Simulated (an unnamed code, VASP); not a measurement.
## Cross-check of Na2H6Pt between VASP and the unnamed code

Wanted: the spread between two codes on one cell, functional and k mesh. The cell is taken from a series of runs on this material, whose earlier steps may have relaxed, scaled, displaced or heated it; both programs get it as it stands.

Method: plane waves, with VASP 6.6.1 beside it; G0W0 gap at LDA, in the unnamed code.

## 1. The structure

It takes space group Fm-3m (No. 225, cubic). The conventional cell has a = 7.259 Å, b = 7.259 Å, c = 7.259 Å, α = 90.00°, β = 90.00°, γ = 90.00°. Nearest to Na lie 12 H at 2.57 Å. Nearest to H lie 1 Pt at 1.64 Å and 4 H at 2.32 Å and 4 Na at 2.57 Å. Nearest to Pt lie 6 H at 1.64 Å. Farther neighbours are not listed.

## 2. The unnamed code: G0W0 gap, LDA

The unnamed code runs on its default PAW (the set named soft_2) files.

Quasiparticle shifts depend on high empty states and on the cores, so they are the hardest test of two PAW sets.

The input, input.yaml:

```yaml
crystal:
  lattice:
    - [0.0, 3.62931595, 3.62931595]
    - [3.62931595, 0.0, 3.62931595]
    - [3.62931595, 3.62931595, 0.0]
  atoms:
    - { symbol: Na, position: [0.75, 0.75, 0.75] }
    - { symbol: Na, position: [0.25, 0.25, 0.25] }
    - { symbol: H, position: [0.77446435, 0.77446435, 0.22553565] }
    - { symbol: H, position: [0.22553565, 0.77446435, 0.22553565] }
    - { symbol: H, position: [0.77446435, 0.22553565, 0.22553565] }
    - { symbol: H, position: [0.22553565, 0.22553565, 0.77446435] }
    - { symbol: H, position: [0.77446435, 0.22553565, 0.77446435] }
    - { symbol: H, position: [0.22553565, 0.77446435, 0.77446435] }
    - { symbol: Pt, position: [0.0, 0.0, 0.0] }
kpoints:
  mp_grid: { grid: [2, 2, 2] }
hamiltonian:
  xc: lda
scf:
  occupations: { method: fixed }
gw:
  n_empty_bands: 63
  ecut_chi: 114.29
  qp_bands: [v2, c2]
  qp_kpoints: [[0.5, 0.0, 0.0], [0.5, 0.5, 0.0], [0.0, 0.0, 0.0]]
  screening: { model: contour_deformation }
```

Run with:

```console
dft run input.yaml --threads 1 --pin off --max-ram 1382MiB --backend cpu --events-out ev --progress --plain --runs-dir out
```

Numbers of over 12 decimals in the logs are rounded to 6 here.

Log:

```text
Engine: dft, aarch64-unknown-linux-gnu
Pseudopotentials: kind: paw
Pseudopotential: Na, paw, valence charge 9, recommended cutoff 420 eV (normal), Na.paw
Pseudopotential: H, paw, valence charge 1, recommended cutoff 420 eV (normal), H.paw
Pseudopotential: Pt, paw, valence charge 18, recommended cutoff 420 eV (normal), Pt.paw
Functional definition: SPW92
  exchange = slater_x
  correlation = pw_c
Crystal: 9 atoms, lattice volume = 95.610 Å³
Basis set: ecut = 420 eV, 1893 PW (Γ)
Bands: 30, of which v1, the nominal top of the filled ones, is band 21 counted from 1 (20 counted from 0)
Symmetry: 48 space group operations
Space group: Fm-3m (ITA 225), of the structure as read, at distance tolerance 4.6e-5 Å
k-points: 3 of 8
Non-local potential: Na, projectors of the file, l = 0: 3, l = 1: 2, l = 2: 1
Non-local potential: H, projectors of the file, l = 0: 2, l = 1: 1
Non-local potential: Pt, projectors of the file, l = 0: 3, l = 1: 2, l = 2: 2, l = 3: 1
PAW form: soft (Blöchl's): semilocal exchange-correlation on the pseudo side does not see the compensation charge
PAW frozen core: Na, regenerated for the run's functional, and the local potential with it (the file was generated under x = pbe(κ = 0.804, μ = 0.219515), c = pbe(β = 0.066725))
PAW frozen core: Pt, regenerated for the run's functional, and the local potential with it (the file was generated under x = pbe(κ = 0.804, μ = 0.219515), c = pbe(β = 0.066725))
PAW one-centre angular grid: Na, 110 points (default); XC on 64 Gauss nodes
PAW one-centre angular grid: H, 110 points (default); XC on 64 Gauss nodes
PAW one-centre angular grid: Pt, 590 points (default); XC on 64 Gauss nodes
Initial density: superposition of atomic densities (neutral atoms: chi_scale 0, normalization atom), corrected by the library's trained network
Initial wavefunctions: pseudopotential atomic-orbital guess
Functional: x = slater, c = lda
SCF iter   1: F=—  HF=-15275.251894 eV  |F-HF|=—  |Δ(HF+E_count)|=         —  Δρ=1.04e-2  dr2=7.96e-2  ethr=1.77e-3  ⟨swp⟩=4.0  Hψ=308  notcnv=0  defer=16
preconditioner: auto → none  [insulator: Δε(μ)=3.295 eV  Ē_g=10.930 eV  n_scr=14 (ndim 8)  ℏωp=16.1 eV  f_vac=0.035  ε∞_Penn≈3.2]
SCF iter   2: F=—  HF=-15275.222951 eV  |F-HF|=—  |Δ(HF+E_count)|=   2.89e-2  Δρ=3.35e-3  dr2=1.00e-2  ethr=1.90e-4  ⟨swp⟩=3.0  Hψ=172  notcnv=0  defer=20
SCF iter   3: F=—  HF=-15275.221558 eV  |F-HF|=—  |Δ(HF+E_count)|=   1.39e-3  Δρ=2.30e-3  dr2=8.55e-3  ethr=2.38e-5  ⟨swp⟩=2.0  Hψ=111  notcnv=0  defer=20
SCF iter   4: F=—  HF=-15275.219659 eV  |F-HF|=—  |Δ(HF+E_count)|=   1.90e-3  Δρ=3.85e-4  dr2=7.58e-5  ethr=2.03e-5  ⟨swp⟩=2.0  Hψ=108  notcnv=0  defer=20
SCF iter   5: F=—  HF=-15275.219656 eV  |F-HF|=—  |Δ(HF+E_count)|=   3.79e-6  Δρ=1.15e-4  dr2=3.82e-6  ethr=1.80e-7  ⟨swp⟩=2.7  Hψ=139  notcnv=0  defer=14
SCF iter   6: F=-15275.219658 eV  HF=-15275.219658 eV  |F-HF|=3.39e-9  |Δ(HF+E_count)|=   1.95e-6  Δρ=6.62e-6  dr2=2.40e-8  ethr=2.38e-10  ⟨swp⟩=7.0  Hψ=400  notcnv=0
SCF 1 converged in 6 iterations: F = -15275.219658 eV  dr2 = 2.40e-8
  greatest PAW one-centre occupation: 1.000 electrons in one spin orbital (limit 2), on the Pt atom at site 8 (counted from 0), in its partial waves of l = 0
NSCF: frozen V_eff on 3 k-points
G₀W₀ screening: q 1/3
[... further progress lines ...]
NSCF: frozen V_eff on 1 k-points
NSCF: frozen V_eff on 1 k-points
SCF converged after 6 iterations
Free energy (F): -15275.219658 eV
Harris-Foulkes:  -15275.219658 eV  (|F-HF|=3.39e-9)
Internal energy: -15275.219658 eV  (E = F + TS)
E sigma→0 (E₀):  -15275.219658 eV
Fermi energy:    2.332822 eV
--- Per-component energies (eV) ---
  E_band       = -899.417631
  E_kinetic    = 958.865670
  E_local      = -5748.125543  (includes V_loc(G=0)·N_el)
  E_nonlocal   = 442.220254
  E_hartree    = 2148.782671
  E_xc         = -391.123561
  E_vxc        = -473.062987  (∫ρ·V_xc dr)
  E_paw        = -9667.846896  (= ΣΔE_a)
  E_vpaw       = -376.880991  (= ΣTr[D̂ρ^β])
  E_aug_tail   = -0.007032  (compensation charges beyond the density's cutoff)
  E_ewald      = -3018.730869
  E_core_change = 0.745650  (= ΣΔE_core)
  E_smearing   = -0.000000  (= −TS)
  E_closure    = 0.000000  (closes the sum)
  Σ components = -15275.219658   (vs F -15275.219658, Δ=0.00e0)
--- Band table (eV) ---
  k-point 0: bands = [... 17 lower, 0.8215, 2.1344, 2.1344, 2.1344, 7.9531, 9.6127, 9.6127, 10.5501, ... 5 higher]
  k-point 1: bands = [... 17 lower, 0.9185, 0.9185, 2.3328, 2.3328, 7.9572, 7.9572, 8.9802, 9.3084, ... 5 higher]
  k-point 2: bands = [... 17 lower, 1.0030, 1.0030, 1.5547, 1.5547, 5.6371, 8.9935, 10.3418, 10.9743, ... 5 higher]
--- G₀W₀: contour deformation, 6 samples at zero and on the imaginary axis and 1 off it, 8 q-points, 63 empty bands' worth ---
  eigenvalues of the whole cell's RPA ε∞ on this k-mesh (on a slab, of 1 + 4πα/V) = 4.1492, 4.1492, 4.1492; static W/v taken at q = 0 is 0.241013
  bands read: the sum over 84 bands ends inside a degenerate multiplet in 2 slots, whose members it reads at an even weight; the widest, k=0: bands 83 to 85 (counted from 1) at 2/3 each
    ik  band        ε_KS         Σx   Σc(E_QP)       V_xc       Z   E_QP_lin       E_QP  E_QP is
     0    20      2.1344   -16.0393     2.6781   -12.3625  0.7807     1.1214     1.1358  root
     0    21      2.1344   -16.0393     2.6781   -12.3625  0.7807     1.1214     1.1358  root
     0    22      7.9531    -5.4369    -3.7751   -10.4587  0.8133     9.2228     9.1998  root
     0    23      9.6127   -12.2602    -3.4733   -17.3238  0.7846    11.2477    11.2030  root
     1    20      2.3328   -16.3073     2.6657   -12.6719  0.7832     1.3497     1.3631  root
     1    21      2.3328   -16.3073     2.6657   -12.6719  0.7832     1.3497     1.3631  root
     1    22      7.9572   -10.6828    -3.2169   -15.2943  0.7977     9.3806     9.3518  root
     1    23      7.9572   -10.6828    -3.2169   -15.2943  0.7977     9.3806     9.3518  root
     2    20      1.5547   -15.8382     2.7342   -12.0649  0.7800     0.4994     0.5157  root
     2    21      1.5547   -15.8382     2.7342   -12.0649  0.7800     0.4994     0.5157  root
     2    22      5.6371    -9.9714    -2.9353   -14.1269  0.8065     6.8764     6.8573  root
     2    23      8.9935    -7.2350    -3.4554   -11.9893  0.8140    10.3177    10.2924  root
```

It took 4.7 s on 1 thread of Arm Neoverse V2, shared host; peak memory 0.3 GiB.

In the SCF lines HF is the Harris–Foulkes energy and dr2 the Hartree energy of the density residual, in eV; the loop may stop once dr2 is under the threshold and the program's other checks hold. Hψ counts applications of the Hamiltonian.

## 3. VASP: G0W0 gap, LDA

The same cell, functional (in two slightly different forms) and mesh now go to VASP, with its own data sets.

Lines of VASP's logs that name or quote its potential files are left out.

The run reads the wave functions of an earlier VASP run, which isn't shown here.

The input, INCAR:

```
SYSTEM = Na2H6Pt
PREC = Accurate
ENCUT = 400
ISMEAR = 0
SIGMA = 0.01
LREAL = .FALSE.
GGA = CA
NBANDS = 84
LASPH = .TRUE.
ALGO = EVGW0
NELMGW = 1
ENCUTGW = 114.29
NOMEGA = 64
PRECFOCK = Fast
NBANDSGW = 29
LWAVE = .FALSE.
LCHARG = .FALSE.
```

The input, POSCAR:

```
Na2H6Pt
1.0
    0.0000000000      3.6293159500      3.6293159500
    3.6293159500      0.0000000000      3.6293159500
    3.6293159500      3.6293159500      0.0000000000
Na H Pt
2 6 1
Direct
    0.7500000000      0.7500000000      0.7500000000
    0.2500000000      0.2500000000      0.2500000000
    0.7744643500      0.7744643500      0.2255356500
    0.2255356500      0.7744643500      0.2255356500
    0.7744643500      0.2255356500      0.2255356500
    0.2255356500      0.2255356500      0.7744643500
    0.7744643500      0.2255356500      0.7744643500
    0.2255356500      0.7744643500      0.7744643500
    0.0000000000      0.0000000000      0.0000000000
```

The input, KPOINTS:

```
Automatic mesh
0
Gamma
2 2 2
0 0 0
```

The projector-augmented-wave data sets are Na_sv_GW, H_GW and Pt_sv_GW (LDA family, release 64).

Run with:

```console
export OMP_NUM_THREADS=3
mpirun -np 1 vasp_std
```

Log:

```text
[banner, memory and clock lines left out]
running    1 mpi-ranks, on    1 nodes
 distrk:  each k-point on    1 cores,    1 groups
 distr:  one band on    1 cores,    1 groups
 Offloading initialized ...    1 GPUs detected
 POSCAR found type information on POSCAR NaH Pt
 POSCAR found :  3 types and       9 ions
|                                                                             |
|           W    W    AA    RRRRR   N    N  II  N    N   GGGG   !!!           |
|           W    W   A  A   R    R  NN   N  II  NN   N  G    G  !!!           |
|           W    W  A    A  R    R  N N  N  II  N N  N  G       !!!           |
|           W WW W  AAAAAA  RRRRR   N  N N  II  N  N N  G  GGG   !            |
|           WW  WW  A    A  R   R   N   NN  II  N   NN  G    G                |
|           W    W  A    A  R    R  N    N  II  N    N   GGGG   !!!           |
|                                                                             |
|     The default for ENCUTGWSOFT is different in this version of VASP.       |
|     please manually set ENCUTGWSOFT =114.29 in the INCAR file.              |
|                                                                             |

 LDA part: xc-table for (Slater(with rela. corr.)+CA(PZ))
 , standard interpolation
 found WAVECAR, reading the header
 POSCAR, INCAR and KPOINTS ok, starting setup
 FFT: planning ... GRIDC
 FFT: planning ... GRID_SOFT
 FFT: planning ... GRID
 reading WAVECAR
 the WAVECAR file was read successfully
 initial charge from wavefunction

 The Fermi energy was updated, please check that it is located mid-gap
 values below the HOMO (VB) or above the LUMO (CB) will cause erroneous energies
 E-fermi :   0.7732

 calculate exact exchange contribution
 the WAVEDER file was read successfully
energies w=
    0.000    0.000    1.446    0.000    2.888    0.000    4.325    0.000
    5.755    0.000    7.173    0.000    8.580    0.000    9.972    0.000
   11.349    0.000   12.710    0.000   14.054    0.000   15.380    0.000
[... 8 lines left out ...]
   60.829    0.000   63.006    0.000   65.327    0.000   67.812    0.000
   70.486    0.000   73.376    0.000   76.516    0.000   79.947    0.000
   83.717    0.000   87.886    0.000   92.528    0.000   97.735    0.000
  103.626    0.000  110.348    0.000  118.100    0.000  127.142    0.000
  137.829    0.000  150.657    0.000  166.339    0.000  185.937    0.000
 responsefunction array rank=     283
 LDA part: xc-table for (Slater(with rela. corr.)+CA(PZ))
 , standard interpolation

 allocating  64 responsefunctions rank=   283
 shmem allocating  64 responsefunctions rank=   283
 response function shared by NCSHMEM nodes    1
 Doing            64  frequencies on each core in blocks of            64
NQ=   1    0.0000    0.0000    0.0000,
|.........|.........|.........|.........|.........|.........|.........|.........
 performed         35000 updates of chi_q(r,r)
 total number of BLAS operations         22.93 Gflops
NQ=   2    0.5000    0.0000    0.0000,
|.........|.........|.........|.........|.........|.........|.........|.........
 performed         95000 updates of chi_q(r,r)
 total number of BLAS operations         56.97 Gflops
NQ=   3    0.5000    0.5000    0.0000,
|.........|.........|.........|.........|.........|.........|.........|.........
 performed        150000 updates of chi_q(r,r)
 total number of BLAS operations         85.50 Gflops
 resolving degeneracies of screened two electron integrals

 calculate QP shifts <psi_nk| G(iteration)W_0 |psi_nk>: iteration 1
 entering main loop
```

From OUTCAR (step 3):

```text
ion  position               nearest neighbor table
   1  0.750  0.750  0.750-
   2  0.250  0.250  0.250-
   3  0.774  0.774  0.226-   9 1.64
   4  0.226  0.774  0.226-   9 1.64
   5  0.774  0.226  0.226-   9 1.64
   6  0.226  0.226  0.774-   9 1.64
   7  0.774  0.226  0.774-   9 1.64
   8  0.226  0.774  0.774-   9 1.64
   9  0.000  0.000  0.000-   3 1.64   4 1.64   5 1.64   6 1.64   7 1.64   8 1.64

  LATTYP: Found a face centered cubic cell.
 ALAT       =     7.2586319000

 Subroutine GETGRP returns: Found 48 space group operations
 (whereof 48 operations were pure point group operations)

The static configuration has the point symmetry O_h .

 Found      3 irreducible k-points:

   k-points           NKPTS =      3   k-points in BZ     NKDIM =      8   number of bands    NBANDS=     84

   dimension x,y,z NGX =    36 NGY =   36 NGZ =   36
   dimension x,y,z NGXF=    72 NGYF=   72 NGZF=   72

   ENCUT  =  400.0 eV  29.40 Ry    5.42 a.u.   8.37  8.37  8.37*2*pi/ulx,y,z

   NELECT =      42.0000    total number of electrons

  energy-cutoff  :      400.00
  volume of cell :       95.61
      direct lattice vectors                 reciprocal lattice vectors
     0.000000000  3.629315950  3.629315950    -0.137767008  0.137767008  0.137767008
     3.629315950  0.000000000  3.629315950     0.137767008 -0.137767008  0.137767008
     3.629315950  3.629315950  0.000000000     0.137767008  0.137767008 -0.137767008

 k-points in reciprocal lattice and weights: Automatic mesh
   0.00000000  0.00000000  0.00000000       0.125
   0.50000000  0.00000000  0.00000000       0.500
   0.50000000  0.50000000  0.00000000       0.375

 E-fermi :   0.7732

 QP shifts <psi_nk| G(iteration)W_0 |psi_nk>: iteration 1
 for sc-GW calculations column KS-energies equals QP-energies in previous step
 and V_xc(KS)=  KS-energies - (<T + V_ion + V_H > + <T+V_H+V_ion>^1  + <V_x>^1)
 k-point   1 :       0.0000    0.0000    0.0000
  band No.  KS-energies  QP-energies   sigma(KS)   V_xc(KS)     V^pw_x(r,r')   Z            occupation Imag(sigma)
    ...
     18      -2.4135      -3.1145     -19.9393     -19.0216     -24.2968       0.7639       2.0000       0.4950
     19      -1.0622      -2.1573     -13.1405     -11.7582     -15.4297       0.7922       2.0000       0.3323
     20      -1.0622      -2.1573     -13.1405     -11.7582     -15.4297       0.7922       2.0000       0.3323
     21      -1.0622      -2.1573     -13.1405     -11.7582     -15.4297       0.7922       2.0000       0.3323
     22       4.7770       6.1451      -7.7733      -9.4447      -4.4670       0.8186       0.0000      -0.3408
     23       6.3802       8.0614     -12.1711     -14.2919      -9.3231       0.7927       0.0000      -0.3738
     24       6.3802       8.0614     -12.1711     -14.2919      -9.3231       0.7927       0.0000      -0.3738
     25       7.3163       8.6936      -8.4354     -10.1313      -5.2759       0.8121       0.0000      -0.3699
    ...

 k-point   2 :       0.5000    0.0000    0.0000
  band No.  KS-energies  QP-energies   sigma(KS)   V_xc(KS)     V^pw_x(r,r')   Z            occupation Imag(sigma)
    ...
     18      -2.3148      -3.0006     -20.2015     -19.3097     -24.5956       0.7691       2.0000       0.4924
     19      -2.3148      -3.0006     -20.2015     -19.3097     -24.5956       0.7691       2.0000       0.4924
     20      -0.8564      -1.9253     -13.3288     -11.9863     -15.6182       0.7962       2.0000       0.3264
     21      -0.8564      -1.9253     -13.3288     -11.9863     -15.6182       0.7962       2.0000       0.3264
     22       4.7222       6.1994     -10.9382     -12.7792      -8.2402       0.8024       0.0000      -0.3235
     23       4.7222       6.1994     -10.9382     -12.7792      -8.2402       0.8024       0.0000      -0.3235
     24       5.7817       7.2964      -8.5015     -10.3555      -5.3331       0.8170       0.0000      -0.3414
     25       6.0953       7.3006      -6.7384      -8.2124      -3.3314       0.8177       0.0000      -0.3834
    ...

 k-point   3 :       0.5000    0.5000    0.0000
  band No.  KS-energies  QP-energies   sigma(KS)   V_xc(KS)     V^pw_x(r,r')   Z            occupation Imag(sigma)
    ...
     18      -2.2314      -2.9003     -20.4183     -19.5516     -24.8493       0.7717       2.0000       0.4914
     19      -2.2314      -2.9003     -20.4183     -19.5516     -24.8493       0.7717       2.0000       0.4914
     20      -1.6412      -2.7808     -12.8839     -11.4471     -15.2157       0.7932       2.0000       0.3471
     21      -1.6412      -2.7808     -12.8839     -11.4471     -15.2157       0.7932       2.0000       0.3471
     22       2.4029       3.6930     -10.2516     -11.8453      -7.7596       0.8095       0.0000      -0.2787
     23       5.7717       7.2232      -8.6330     -10.4067      -5.6386       0.8183       0.0000      -0.3320
     24       7.1171       8.8627     -12.8658     -15.0862      -9.9386       0.7862       0.0000      -0.4100
     25       7.7791       9.2732      -8.7075     -10.5613      -5.3277       0.8059       0.0000      -0.3933
    ...
```

## 4. Comparison

Known differences besides the potentials themselves: the two LDA forms differ slightly; fixed occupations in the unnamed code, narrow Gaussian smearing in VASP; the cutoff is 420 eV in the unnamed code and 400 eV in VASP; VASP's log shows a relativistic correction to its local exchange, the unnamed code's none; the unnamed code integrates over frequency by contour deformation, VASP on a grid of NOMEGA points; the unnamed code's G0W0 levels solve the quasiparticle equation, VASP's are linearised. Total energies have different zeros and are not compared.

Both answers:

| quantity | unnamed code | VASP | difference |
| --- | --- | --- | --- |
| G0W0 gap on the mesh (eV) | 5.49 | 5.62 | -0.12 |
| Kohn-Sham gap under it (eV) | 3.30 | 3.26 | +0.05 |

## 5. What came out

| Property | Result |
| --- | --- |
| difference in G0W0 gap on the mesh (G0W0 gap, LDA) | -0.12 eV |

What this shows: The difference in G0W0 gap on the mesh is -0.12 eV (G0W0 gap, LDA). How closely two codes agree says nothing of how well the functional describes the real material.

## Rerun on a finer frequency grid

VASP gave no warning about it, but the frequency grid of VASP's run of step 3 is coarse. NOMEGA = 64 has to cover frequencies up to 186 eV, and near 10 eV its points are 1.38 eV apart. A coarse grid also brings a wide broadening, because the default CSHIFT goes as OMEGAMAX/NOMEGA, and that shifts the quasiparticle levels.

The rerun takes more frequencies, sets the end of the grid's dense part (OMEGAMAX), and fixes CSHIFT so that grid and broadening can be tested one at a time. After a fresh ground state and empty bands, the GW step runs with these changes:

```diff
-NOMEGA = 64
+NOMEGA = 1536
+MAXMEM = 1400
+OMEGAMAX = 30
+CSHIFT = 0.2
```

MAXMEM only caps each rank's memory. Started by `mpirun -np 7 vasp_std`, it gives these band edges in OUTCAR:

```text
 k-point   2 :       0.5000    0.0000    0.0000
  band No.  KS-energies  QP-energies   sigma(KS)   V_xc(KS)     V^pw_x(r,r')   Z            occupation Imag(sigma)
    ...
     21      -0.8564      -1.8262     -13.2328     -11.9863     -15.6182       0.7780       2.0000       0.0384
    ...
 k-point   3 :       0.5000    0.5000    0.0000
  band No.  KS-energies  QP-energies   sigma(KS)   V_xc(KS)     V^pw_x(r,r')   Z            occupation Imag(sigma)
    ...
     22       2.4029       3.5805     -10.3773     -11.8453      -7.7596       0.8022       0.0000      -0.0330
```

All runs of the test:

| run | NOMEGA | OMEGAMAX (eV) | CSHIFT (eV) | spacing near 10 eV (eV) | gap (eV) |
| --- | --- | --- | --- | --- | --- |
| first run | 64 | default | default | 1.38 | 5.618 |
| the same again | 64 | default | default | 1.38 | 5.619 |
| test | 768 | 30 | 0.4 | 0.07 | 5.412 |
| test | 768 | 30 | 0.2 | 0.07 | 5.417 |
| rerun | 1536 | 30 | 0.2 | 0.04 | 5.407 |

Doubling the grid from 768 to 1536 points moves the gap by 10 meV. Halving the broadening from 0.4 to 0.2 eV moves it by 5 meV. The rerun is thus converged in the frequency integration to about 0.02 eV. The first run was on 1 × NVIDIA H100 80GB HBM3 (shared with other runs) with 1 MPI rank × 3 threads of AMD EPYC 7R13 (Zen 3), shared host. The new runs used another build of VASP 6.6.1, on 7 MPI ranks of AMD EPYC (Zen 4) in a virtual machine, shared host.

The quasiparticle gap on this mesh is 5.41 eV, not 5.62 eV: the first grid put it 0.21 eV (4 %) too high. The GW correction to the starting gap is +2.15 eV in place of +2.36 eV. The smallest direct gap goes from 6.47 to 6.26 eV. Any other number that rests on VASP's first quasiparticle levels is still that of the coarse grid. Convergence in the bands, the response cutoff and the k mesh is a separate matter, which this test doesn't settle.

Beside the unnamed code, whose run is unchanged:

| quantity (eV) | unnamed code | VASP, first | VASP, rerun | difference, first | difference, rerun |
| --- | --- | --- | --- | --- | --- |
| G0W0 gap | 5.49 | 5.62 | 5.41 | -0.12 | +0.09 |

The two programs' G0W0 gaps were 0.12 eV apart, and now are 0.09 eV apart. The difference has changed sign.

[Lines on the potential files, build, host, timing and source positions are cut from VASP's logs without a mark.]

[Logs are printed without paths, hosts, clocks, repeated set-up lines and the standing remarks that a program may print on its own settings, such as how far it seeks lower states.]

[Hosts, paths, dates, database ids (printed as entryN), source tags and the programs' standing remarks are cut or masked in the printed files.]
